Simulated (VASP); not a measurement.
# GaRe4 (Im-3m) in VASP: notebook, part 2 of 2

VASP 6.6.1. Earlier steps stand in the parts before.

### Step 3. Relaxation of cell and atoms, PBE

This run uses another cell than the first one, of 16.84 Å³/atom.

Contents of INCAR:

```
PREC = Accurate ; ENCUT = 600
EDIFF = 1E-6 ; ISMEAR = 0
SIGMA = 0.1 ; LREAL = False
LASPH = True ; NELM = 60
ALGO = Normal ; ISIF = 3
LWAVE = False ; LCHARG = False
GGA = PE ; IBRION = 2
NSW = 90 ; EDIFFG = -0.04
```

Contents of KPOINTS:

```
regular mesh
0
Gamma
  4 4 4
```

Contents of POSCAR:

```
GaRe4
1.0
   -2.7612073900      2.7612073900      2.7612073900
    2.7612073900     -2.7612073900      2.7612073900
    2.7612073900      2.7612073900     -2.7612073900
Ga Re
1 4
Direct
    0.0000000000      0.0000000000      0.0000000000
    0.0000000000      0.0000000000      0.5000000000
    0.0000000000      0.5000000000      0.0000000000
    0.5000000000      0.0000000000      0.0000000000
    0.5000000000      0.5000000000      0.5000000000
```

Potentials or basis: VASP PAW PBE potentials, release 64 (Ga_d, Re).

On the command line:

```console
> cat potpaw_PBE.64/Ga_d/POTCAR potpaw_PBE.64/Re/POTCAR > POTCAR
> mpirun -np 1 vasp_std > vasp.out
```

OUTCAR:

```text
PREC = Accurate
   ENCUT = 600
   EDIFF = 1E-6
   ISMEAR = 0
   LREAL = False
   LASPH = True
   NELM = 60
   ISIF = 3
   GGA = PE
   IBRION = 2
   NSW = 90
   EDIFFG = -0.04

 ion  position               nearest neighbor table
   1  0.000  0.000  0.000-   2 2.39   3 2.39   4 2.39   5 2.39   2 2.39   3 2.39   4 2.39   5 2.39

   2  0.000  0.000  0.500-   1 2.39   1 2.39   4 2.76   5 2.76   3 2.76   3 2.76   4 2.76   5 2.76

   3  0.000  0.500  0.000-   1 2.39   1 2.39   4 2.76   5 2.76   2 2.76   2 2.76   5 2.76   4 2.76

   4  0.500  0.000  0.000-   1 2.39   1 2.39   3 2.76   5 2.76   5 2.76   2 2.76   2 2.76   3 2.76

   5  0.500  0.500  0.500-   1 2.39   1 2.39   3 2.76   4 2.76   4 2.76   3 2.76   2 2.76   2 2.76

  LATTYP: Found a body centered cubic cell.
 ALAT       =     5.5224147800

  Lattice vectors:

 A1 = (  -2.7612073900,   2.7612073900,   2.7612073900)
 A2 = (   2.7612073900,  -2.7612073900,   2.7612073900)
 A3 = (   2.7612073900,   2.7612073900,  -2.7612073900)

Analysis of symmetry for initial positions (statically):
=====================================================================
 Subroutine PRICEL returns:
 Original cell was already a primitive cell.

 Routine SETGRP: Setting up the symmetry group for a
 body centered cubic supercell.

 Subroutine GETGRP returns: Found 48 space group operations
 (whereof 48 operations were pure point group operations)
 out of a pool of 48 trial point group operations.

The static configuration has the point symmetry O_h .

Analysis of symmetry for dynamics (positions and initial velocities):
=====================================================================
 Subroutine PRICEL returns:
 Original cell was already a primitive cell.

 Routine SETGRP: Setting up the symmetry group for a
 body centered cubic supercell.

 Subroutine GETGRP returns: Found 48 space group operations
 (whereof 48 operations were pure point group operations)
 out of a pool of 48 trial point group operations.
[... 97 lines left out ...]
   ISYM   =      2    0-nonsym 1-usesym 2-fastsym
   POTIM  = 0.5000    time-step for ionic-motion
   TEBEG  =    0.0;   TEEND  =   0.0 temperature during run
   PSTRESS=    0.0 pullay stress
   NELECT =      41.0000    total number of electrons
   NUPDOWN=      -1.0000    fix difference up-down
   EMIN   =  10.00;   EMAX   =-10.00  energy-range for DOS
   EFERMI =   0.00;   METHOD = LEGACY
   ISMEAR =     0;   SIGMA  =   0.10  broadening in eV -4-tet -1-fermi 0-gaus
   EFERMI_NEDOS =   21; number of points for ismear=-14 and -15
   IALGO  =     38    algorithm
   IMIX   =      4    mixing-type and parameters
     AMIX     =   0.40;   BMIX     =  1.00
     AMIX_MAG =   1.60;   BMIX_MAG =  1.00
  volume/ion in A,a.u.               =      16.84       113.65
  Fermi-wavevector in a.u.,A,eV,Ry     =   1.287905  2.433787 22.567967  1.658699
  Thomas-Fermi vector in A             =   2.419891
   LORBIT       =      0    0 simple, 1 ext, 2 COOP (PROOUT), +10 PAW based schemes
   GGA     = PE    functional components
   LHFCALC =     F    Hartree Fock is set to
   AEXX    =    0.0000 exact exchange contribution
   IVDW    =     0    specifies the selected vdW correction
   LEPSILON=     F    determine dielectric tensor
   LRPA    =     F    only Hartree local field effects (RPA)
 conjugate gradient relaxation of ions
 non-spin polarized calculation
 Gauss-broadening in eV      SIGMA  =   0.10
  energy-cutoff  :      600.00
  volume of cell :       84.21
 maximum number of plane-waves:      2834
 NGX is ok and might be reduce to    40
   NGX = 19   NGY = 19   NGZ = 19

--------------------------------------- Ionic step        1  -------------------------------------------

 number of electron      41.0000009 magnetization

 Free energy of the ion-electron system (eV)
  ---------------------------------------------------
  ext. energy  EPLUGINS =         0.00000000
  ---------------------------------------------------
  free energy    TOTEN  =       -44.10713590 eV

  energy without entropy =      -44.06519614  energy(sigma->0) =      -44.08616602

------------------------ aborting loop EDIFF was not reached (unconverged)  ----------------------------

  FORCE on cell =-STRESS in cart. coord.  units (eV):
  Direction    XX          YY          ZZ          XY          YZ          ZX
  --------------------------------------------------------------------------------------
  -------------------------------------------------------------------------------------
  Total        5.7439812      5.7439812      5.7439812     -0.0000000     -0.0000000     -0.0000000
  in kB      109.2865013    109.2865013    109.2865013     -0.0000000     -0.0000000     -0.0000000
  external PRESSURE =     109.2865013 kB  Pullay stress =       0.0000000 kB
[... 104 lines left out ...]
--------------------------------------- Ionic step        4  -------------------------------------------

 number of electron      40.9999991 magnetization

 Free energy of the ion-electron system (eV)
  ---------------------------------------------------
  ext. energy  EPLUGINS =         0.00000000
  ---------------------------------------------------
  free energy    TOTEN  =       -44.23224068 eV

  energy without entropy =      -44.18946872  energy(sigma->0) =      -44.21085470

 E-fermi :   5.9948     XC(G=0): -12.2991

 val. band max:        5.9733421080   @ k =   0.2500   0.0000   0.0000
 cond. band min:       6.0243971449   @ k =   0.2500   0.2500   0.0000
 fundamental gap:      0.0510550369
 Fermi energy:         5.9948134757

 k-point     1 :       0.0000    0.0000    0.0000
  band No.  band energies     occupation
      1      -8.9289      2.00000
      2      -8.9289      2.00000
      3      -8.9289      2.00000
      4      -8.7480      2.00000
      5      -8.7480      2.00000
      6      -4.8734      2.00000
[... 237 lines left out ...]
  FREE ENERGIE OF THE ION-ELECTRON SYSTEM (eV)
  ---------------------------------------------------
  free  energy   TOTEN  =       -44.2322406840 eV

  energy  without entropy=      -44.1894687203  energy(sigma->0) =      -44.21085470

 reached required accuracy - stopping structural energy minimisation
```

OSZICAR:

```text
N       E                     dE             d eps       ncg     rms          rms(c)
DAV:   1     0.562434386512E+03    0.56243E+03   -0.17870E+04   560   0.258E+03
DAV:   2     0.356360723580E+02   -0.52680E+03   -0.51987E+03   680   0.142E+03
DAV:   3    -0.322485910524E+02   -0.67885E+02   -0.65895E+02   704   0.543E+02
[... 96 lines left out ...]
DAV:   2    -0.442324154839E+02    0.47787E-03   -0.23850E-03   656   0.112E+00    0.142E-01
DAV:   3    -0.442322511441E+02    0.16434E-03   -0.38632E-04   712   0.498E-01    0.605E-02
DAV:   4    -0.442322474835E+02    0.36606E-05   -0.29696E-05   624   0.700E-02    0.326E-02
DAV:   5    -0.442322404743E+02    0.70092E-05   -0.13540E-05   520   0.696E-02    0.863E-03
DAV:   6    -0.442322406840E+02   -0.20971E-06   -0.44104E-06   344   0.302E-02
   4 F= -.44232241E+02 E0= -.44210855E+02  d E =-.125105E+00
```

CONTCAR:

```text
GaRe4
   1.00000000000000
    -2.8028739414663293    2.8028739414663293    2.8028739414663293
     2.8028739414663293   -2.8028739414663293    2.8028739414663293
     2.8028739414663293    2.8028739414663293   -2.8028739414663293
  Ga              Re
     1     4
Direct
     0.0000000000000000    0.0000000000000000    0.0000000000000000
     0.0000000000000000    0.0000000000000000    0.5000000000000000
     0.0000000000000000    0.5000000000000000    0.0000000000000000
     0.5000000000000000    0.0000000000000000    0.0000000000000000
     0.5000000000000000    0.5000000000000000    0.5000000000000000

  0.00000000E+00  0.00000000E+00  0.00000000E+00
  0.00000000E+00  0.00000000E+00  0.00000000E+00
  0.00000000E+00  0.00000000E+00  0.00000000E+00
  0.00000000E+00  0.00000000E+00  0.00000000E+00
  0.00000000E+00  0.00000000E+00  0.00000000E+00
```

Wall time 1.7 min (1 thread of Intel Xeon 6975P-C (Granite Rapids), shared host); peak memory 0.25 GiB.

Results:

| Property | Result |
| --- | --- |
| Free energy | -44.2322 eV |
| Relaxed volume | 17.62 Å³/atom |
| Relaxed cell | a = 4.855 Å, b = 4.855 Å, c = 4.855 Å, α = 109.47°, β = 109.47°, γ = 109.47° |
| Space group after relaxing (to 0.1 Å) | Im-3m (No. 229) |
| Energy gained by relaxing | 25.0 meV/atom |
| Ionic steps | 4 |
| Pressure after relaxing | 0.0 GPa |

Step by step:
| step | energy change (eV) | largest force (eV/Å) | pressure (GPa) | volume (Å³) |
| --- | --- | --- | --- | --- |
| 1 | 0.0000 | 0.0000 | 10.93 | 84.21 |
| 2 | 0.6162 | 0.0000 | -19.42 | 99.00 |
| 3 | -0.1248 | 0.0000 | -0.45 | 88.25 |
| 4 | -0.1251 | 0.0000 | 0.00 | 88.08 |

Final structure:
```
Ga Re
1.0
    -2.80287    2.80287    2.80287
     2.80287   -2.80287    2.80287
     2.80287    2.80287   -2.80287
Ga Re
1 4
Direct
  0.00000 0.00000 0.00000
  0.00000 0.00000 0.50000
  0.00000 0.50000 0.00000
  0.50000 0.00000 0.00000
  0.50000 0.50000 0.50000
```

Caveat: the k points lie up to 0.40 Å⁻¹ apart in the final cell; the highest band isn't always empty, so the run may have too few bands; spin-orbit coupling is left out, which moves the levels of the heavy elements.

Follow-up:

The output of one of the VASP runs behind these results (GaRe4, PBE, 4×4×4 mesh) holds a warning:

```
Your highest band is occupied at some k-points! Unless you are
performing a calculation for an insulator or semiconductor, without
unoccupied bands, you have included TOO FEW BANDS!! Please increase
the parameter NBANDS in file INCAR to ensure that the highest band
is unoccupied at all k-points. It is always recommended to include
a few unoccupied bands to accelerate the convergence of
molecular-dynamics runs (even for insulators or semiconductors),
since the presence of unoccupied bands improves wavefunction
prediction and helps to suppress 'band-crossings'.
```

With 24 bands the highest one wasn't always empty. A run without an empty band can't tell whether further states should be occupied, and if they should, its results are off.

So the calculation was run again with this line in the INCAR, all else as before:

```
NBANDS = 34
```

The warning no longer appears.

|  | first run | second run |
| --- | --- | --- |
| energy per atom, σ → 0 (eV) | -8.8422 | -8.8457 |
| relaxed volume per atom (Å³) | 17.62 | 17.61 |
| relaxed length of the first cell vector (Å) | 4.855 | 4.855 |

With the change the energy per atom falls by 0.0035 eV. As far as this setting goes, the second run's values are the better ones. The other settings and the input cell are as before, and weren't tested.

Both runs used VASP 6.6.1, the later one in a build with local bug fixes that don't change this comparison. The second took 90 s on one core of an Intel Xeon 6975P-C, on a shared host.
